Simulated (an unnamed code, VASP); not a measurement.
# PtSe2: VASP beside the unnamed code, part 2 of 2

One calculation is typed for both programs; each brings its own data sets. How far apart do they land? The cell is taken from a series of runs on this material, whose earlier steps may have relaxed, scaled, displaced or heated it; both programs get it as it stands.

VASP 6.6.1 and the unnamed code.

So far: Starting point; VASP: zone-centre phonons, PBE.

**3. The unnamed code: zone-centre phonons, PBE**

Level of this step: the unnamed code beside VASP: Kohn-Sham DFT, plane waves, PBE (unnamed code).

The unnamed code runs on its PAW soft_1 files.

The same cell, functional, mesh and smearing now go to the unnamed code, which takes its cutoff from its data sets.

Contents of input.yaml:

```yaml
crystal:
  lattice:
    - [3.6356522759, 0.0, 0.0]
    - [-1.817826138, 3.1485672303, 0.0]
    - [0.0, 0.0, 30.46]
  atoms:
    - { symbol: Pt, position: [0.3333333333, 0.6666666667, 0.3282994091] }
    - { symbol: Se, position: [0.6666666667, 0.3333333333, 0.3766691291] }
    - { symbol: Se, position: [0.6666666667, 0.3333333333, 0.279929689] }
  periodic: [true, true, false]
kpoints:
  mp_grid: { grid: [15, 15, 1] }
hamiltonian:
  xc: pbe
  pseudopotentials: { kind: paw, paw: { folder: soft_1 } }
scf:
  occupations: { method: methfessel_paxton, width: 0.2 }
output:
  eigenvalues: true
phonons:
  method: dfpt
```

Run with:

```console
> dft run input.yaml --threads 4 --pin off --max-ram 16384MiB --backend cpu --events-out ev --progress --plain --runs-dir out
```

Numbers of over 12 decimals in the logs are rounded to 6 here.

The log of the run:

```text
Warning: crystal.symmetry: narrowed to the stabiliser of the run's FFT grids — unitary ops 12 → 6. A phonons.method: dfpt run fills in the rows of the dynamical matrix that it does not solve by its symmetry operations, which is exact only for operations that map its FFT grids onto themselves: filled in by any other, the frequencies could depend on the order in which like atoms are typed, or, by more than the grids' own error, on where the crystal sits among the grids' points. Excluded: 6 operations. The run can therefore solve more perturbations, solve them on more k-points, or both, and cost more. [rest of the remark cut]
Engine: dft, aarch64-unknown-linux-gnu
Pseudopotentials: kind: paw
Pseudopotential: Pt, paw, valence charge 18, recommended cutoff 420 eV (normal), soft_1/Pt.paw
Pseudopotential: Se, paw, valence charge 16, recommended cutoff 420 eV (normal), soft_1/Se.paw
Functional definition: PBE
  parameter kappa = 0.804
  parameter beta = 0.066725
  exchange = pbe_x(kappa = kappa, mu = beta*pi^2/3)
  correlation = pbe_c(beta = beta)
Crystal: 3 atoms, lattice volume = 348.679 Å³
Basis set: ecut = 420 eV, 6725 PW (Γ), exchange–correlation on 50×50×432 points (8 copies of the dense FFT grid, shifted against one another)
Bands: 30, of which v1, the nominal top of the filled ones, is band 25 counted from 1 (24 counted from 0)
Symmetry: 12 space group operations
k-points: 64 of 225 (irreducible under 2 space group operations, time reversal used)
Non-local potential: Pt, projectors of the file, l = 0: 3, l = 1: 2, l = 2: 2, l = 3: 1
Non-local potential: Se, projectors of the file, l = 0: 2, l = 1: 2, l = 2: 3, l = 3: 1
PAW form: soft (Blöchl's): semilocal exchange-correlation on the pseudo side does not see the compensation charge
PAW one-centre angular grid: Pt, 590 points (default); XC on 64 Gauss nodes
PAW one-centre angular grid: Se, 590 points (default); XC on 64 Gauss nodes
Initial density: superposition of atomic densities (neutral atoms: chi_scale 0, normalization atom)
Initial wavefunctions: pseudopotential atomic-orbital guess
Functional: x = pbe(κ = 0.804, μ = 0.219515), c = pbe(β = 0.066725)
SCF iter   1: F=—  HF=-23463.254534 eV  |F-HF|=—  |Δ(HF+E_count)|=         —  Δρ=2.84e-2  dr2=3.07e0  ethr=3.10e-3  ⟨swp⟩=11.8  Hψ=11098  notcnv=0
preconditioner: auto → LDOS  [metal: Δε(μ)=0.045 eV  Ē_g=8.822 eV  σ=0.200 eV  W_gap=0.19  n_scr=18 (ndim 8)  ℏωp=9.3 eV  f_vac=0.779  D(μ)=2.50/eV (n_scr^D=10)  β→1.0]
SCF iter   2: F=—  HF=-23462.792591 eV  |F-HF|=—  |Δ(HF+E_count)|=   4.62e-1  S|Δr|=    0.00e0  Δρ=8.19e-3  dr2=2.85e-1  ethr=3.10e-3  ⟨swp⟩=3.0  Hψ=5053  notcnv=0
SCF iter   3: F=—  HF=-23462.728859 eV  |F-HF|=—  |Δ(HF+E_count)|=   6.37e-2  S|Δr|=    0.00e0  Δρ=3.70e-3  dr2=6.79e-2  ethr=5.71e-4  ⟨swp⟩=3.1  Hψ=4494  notcnv=0
SCF iter   4: F=—  HF=-23462.708197 eV  |F-HF|=—  |Δ(HF+E_count)|=   2.07e-2  S|Δr|=    0.00e0  Δρ=1.32e-3  dr2=6.43e-3  ethr=1.36e-4  ⟨swp⟩=3.9  Hψ=5291  notcnv=0
SCF iter   5: F=—  HF=-23462.706844 eV  |F-HF|=—  |Δ(HF+E_count)|=   1.35e-3  S|Δr|=    0.00e0  Δρ=2.42e-4  dr2=2.10e-4  ethr=1.29e-5  ⟨swp⟩=2.7  Hψ=3413  notcnv=0
SCF iter   6: F=—  HF=-23462.706850 eV  |F-HF|=—  |Δ(HF+E_count)|=   6.61e-6  S|Δr|=    0.00e0  Δρ=6.27e-5  dr2=1.67e-5  ethr=4.20e-7  ⟨swp⟩=3.1  Hψ=3618  notcnv=0
SCF iter   7: F=—  HF=-23462.706853 eV  |F-HF|=—  |Δ(HF+E_count)|=   2.69e-6  S|Δr|=    0.00e0  Δρ=4.64e-6  dr2=5.69e-8  ethr=3.35e-8  ⟨swp⟩=3.6  Hψ=3974  notcnv=0
SCF iter   8: F=—  HF=-23462.706953 eV  |F-HF|=—  |Δ(HF+E_count)|=   9.97e-5  S|Δr|=    0.00e0  Δρ=8.31e-7  dr2=2.95e-9  ethr=1.14e-10  ⟨swp⟩=4.0  Hψ=4848  notcnv=0
SCF iter   9: F=—  HF=-23462.706953 eV  |F-HF|=—  |Δ(HF+E_count)|=   1.24e-8  S|Δr|=    0.00e0  Δρ=2.28e-7  dr2=1.75e-10  ethr=5.91e-12  ⟨swp⟩=3.1  Hψ=4265  notcnv=0
SCF iter  10: F=—  HF=-23462.706953 eV  |F-HF|=—  |Δ(HF+E_count)|=  9.75e-10  S|Δr|=    0.00e0  Δρ=7.78e-8  dr2=2.83e-11  ethr=1.00e-12  ⟨swp⟩=3.0  Hψ=4045  notcnv=0
SCF iter  11: F=-23462.706953 eV  HF=-23462.706953 eV  |F-HF|=0.00e0  |Δ(HF+E_count)|=  5.57e-10  S|Δr|=    0.00e0  Δρ=2.19e-8  dr2=2.06e-12  ethr=1.00e-12  ⟨swp⟩=14.8  Hψ=13561  notcnv=0
SCF 1 converged in 11 iterations: F = -23462.706953 eV  dr2 = 2.06e-12
  greatest PAW one-centre occupation: 1.000 electrons in one spin orbital (limit 2), on the Pt atom at site 0 (counted from 0), in its partial waves of l = 0
DFPT response loops at Γ: preconditioner auto → none (partly filled bands, converged f_vac=0.781); β = 0.50; Broyden in place of MSR1
SCF converged after 11 iterations
Stability not checked: this state was not tested for a lower state beside it, because cold or Methfessel-Paxton smearing, or corrected tetrahedra, fill the levels in a way that the test cannot read (fill_not_monotonic; see scf.lower_state_search)
Free energy (F): -23462.706953 eV
Harris-Foulkes:  -23462.706953 eV  (|F-HF|=0.00e0)
Internal energy: -23462.707131 eV  (E = F + TS)
E sigma→0 (E₀):  -23462.706997 eV
Entropy (-TS):   0.000178 eV (0.059 meV/atom)
Fermi energy:    -4.714706 eV
Step filling:    the computed levels leave a gap of 0.0000 eV = 0.0 smearing widths at the electron count; against every level under it full and every level over it empty, smearing changes F+E_penalty+E_count by +1.022 meV and its σ→0 estimate by +0.978 meV
--- Per-component energies (eV) ---
  E_band       = -1844.369338
  E_kinetic    = 815.055182
  E_local      = -128811.266320  (includes V_loc(G=0)·N_el)
  E_nonlocal   = -502.848424
  E_hartree    = 63900.157955
  E_xc         = -400.508085
  E_vxc        = -449.415276  (∫ρ·V_xc dr)
  E_paw        = -13745.236851  (= ΣΔE_a)
  E_vpaw       = -696.210890  (= ΣTr[D̂ρ^β])
  E_aug_tail   = 0.000390  (compensation charges beyond the density's cutoff)
  E_ewald      = 55281.939022
  E_smearing   = 0.000178  (= −TS)
  E_closure    = 0.000000  (closes the sum)
  Σ components = -23462.706953   (vs F -23462.706953, Δ=0.00e0)
--- Band table (eV; the first three rows and the last of 64) ---
  k-point 0: bands = [... 21 lower, -7.2340, -6.2244, -4.1468, -4.1468, -3.9226, -3.9226, -2.0985, -0.4090, ... 1 higher]
  k-point 1: bands = [... 21 lower, -7.2844, -6.1656, -4.3402, -4.1725, -4.1035, -4.0250, -1.7904 (-1.7904°), -0.3298, ... 1 higher]
  k-point 2: bands = [... 21 lower, -7.4355, -6.0645, -4.7251, -4.6465, -4.3037, -3.9870, -1.1795 (-1.1795°), -0.1227, ... 1 higher]
  k-point 63: bands = [... 21 lower, -8.1281, -7.2270, -6.8778, -5.6041, -4.4089, -3.4877, -0.4292, 1.4510, ... 1 higher]
  ° read free of the cell's end (the report's vacuum.weakly_bound_levels)
--- Phonons (Γ-DFPT): 6 representative perturbations + reference, on 64 of 225 k-points (Σ response iterations 34) ---
  ASR residual: 3.510e-5 → 0.000e0 eV/Å²; symmetrization residual: 1.762e-4 eV/Å²
  The last average, over the group as it would stand without the narrowing to the FFT grids, took up to 6.635e-6 eV/Å² of the zone centre's force constants
  ASR residual per site (eV/Å²): 3.51e-5 2.64e-5 9.10e-6
  Γ frequencies (cm⁻¹): 0.00 0.00 0.00 102.42 102.42 106.60 106.60 130.23 192.04
  non-analytic LO–TO correction: not included (Born effective charges unavailable; polar crystals: no LO–TO splitting at Γ)
```

Elapsed: 3.4 min, on 4 threads of Arm Neoverse V1, shared host; peak memory 2.3 GiB.

Reading the cycles: dr2 is the Hartree energy of the density residual (eV), the measure of convergence; HF is the Harris–Foulkes estimate of the energy, which meets the free energy F at convergence.

**4. Comparison**

Known differences besides the potentials themselves: the unnamed code cuts the interaction across the vacuum, VASP repeats the sheet with a dipole correction (LDIPOL); the data sets hold 50 valence electrons in the unnamed code (on its PAW soft_1 files) and 22 in VASP; the cutoff is 420 eV in the unnamed code and 500 eV in VASP. Total energies have different zeros and are not compared.

Both answers:

| quantity | unnamed code | VASP | difference |
| --- | --- | --- | --- |
| frequency 1 of the sorted lists (cm⁻¹) | 0.0 | -18.9 | +18.9 |

That frequency is where the two lists differ most. Here are all the zone-centre modes by rising frequency (cm⁻¹; imaginary ones negative). Three are rigid translations and should lie at zero:

| program | modes |
| --- | --- |
| unnamed code | 0.0, 0.0, 0.0, 102.4, 102.4, 106.6, 106.6, 130.2, 192.0 |
| VASP | -18.9, 0.0, 0.0, 103.7, 103.7, 107.9, 107.9, 139.1, 193.1 |

Not compared: the zone-centre modes one by one (VASP has an acoustic mode far from zero). Where the cell holds vacuum, a pressure given here is an average over it and none of the material.

**5. Outcome**

```yaml
difference_in_frequency_1_of_the_sorted_lists_zone_centre_phonons_pbe: 19 cm⁻¹
```

In words: The difference in frequency 1 of the sorted lists is 19 cm⁻¹ (zone-centre phonons, PBE). The data sets hold unlike numbers of valence electrons (50 in the unnamed code and 22 in VASP), so part of the differences may come from the potentials. What causes the difference of the zone-centre phonons, PBE pair stays open here. Such differences can come from data sets, numerical settings and the points named under the comparisons, not from the functional's error against experiment.

**Rerun: the dipole correction in a response run**

The run discussed here is shown in an earlier part, not in this one.

The input of VASP's phonon run of PtSe2 at PBE combines linear response (IBRION = 8) with the dipole correction (LDIPOL). VASP doesn't warn of that, but in this version the combination can spoil the modes that move atoms along the normal. The modes show it: a free slab can be moved in any direction at no cost, so three of them must be zero, yet only two lie within 10 cm⁻¹ of zero.

The rerun leaves the dipole correction out. Changes to INCAR:

```diff
-LDIPOL = .TRUE.
-IDIPOL = 3
-DIPOL = 0.5 0.5 0.328
-LVHAR = .TRUE.
-KPAR = 2
+KPAR = 8
```

KPAR shares the k points among the ranks. Before and after:

| run | LDIPOL |
| --- | --- |
| first run | on |
| rerun | off |
| finite displacements | on |

The modes in cm⁻¹, with imaginary ones negative and each column sorted, so that a row need not be the same vibration throughout:

| no. | first run | rerun | finite displacements | unnamed code, unchanged |
| --- | --- | --- | --- | --- |
| 1 | -18.9 | 0.0 | -0.1 | 0.0 |
| 2 | 0.0 | 0.0 | -0.1 | 0.0 |
| 3 | 0.0 | 0.0 | 0.0 | 0.0 |
| 4 | 103.7 | 103.7 | 103.2 | 102.4 |
| 5 | 103.7 | 103.7 | 103.2 | 102.4 |
| 6 | 107.9 | 107.9 | 108.2 | 106.6 |
| 7 | 107.9 | 107.9 | 108.2 | 106.6 |
| 8 | 139.1 | 133.9 | 130.6 | 130.2 |
| 9 | 193.1 | 192.7 | 192.7 | 192.0 |

Finite displacements (IBRION = 6) are an independent check, and do work with the dipole correction. Row by row, the rerun and that check differ by at most 3.3 cm⁻¹. The first run was on 2 MPI ranks of AMD EPYC 7R43 (Zen 3), shared host. The new runs used another build of VASP 6.6.1, on 8 MPI ranks of AMD EPYC (Zen 4) in a virtual machine, shared host.

Row by row, the first run and the rerun differ most at no. 1 (-18.9 against 0.0 cm⁻¹) and no. 8 (139.1 against 133.9 cm⁻¹). Row by row, the rerun and the unnamed code differ by at most 3.7 cm⁻¹. These values supersede the first ones. Other numbers and conclusions above still rest on the first settings, and may be off too.

[Lines on the potential files, build, host, timing and source positions are cut from VASP's logs without a mark.]

[Logs are printed without paths, hosts, clocks, repeated set-up lines and the standing remarks that a program may print on its own settings, such as how far it seeks lower states.]

[Hosts, paths, dates, database ids (printed as entryN), source tags and the programs' standing remarks are cut or masked in the printed files.]

[VASP runs that did not converge can be left out without a line of their own.]
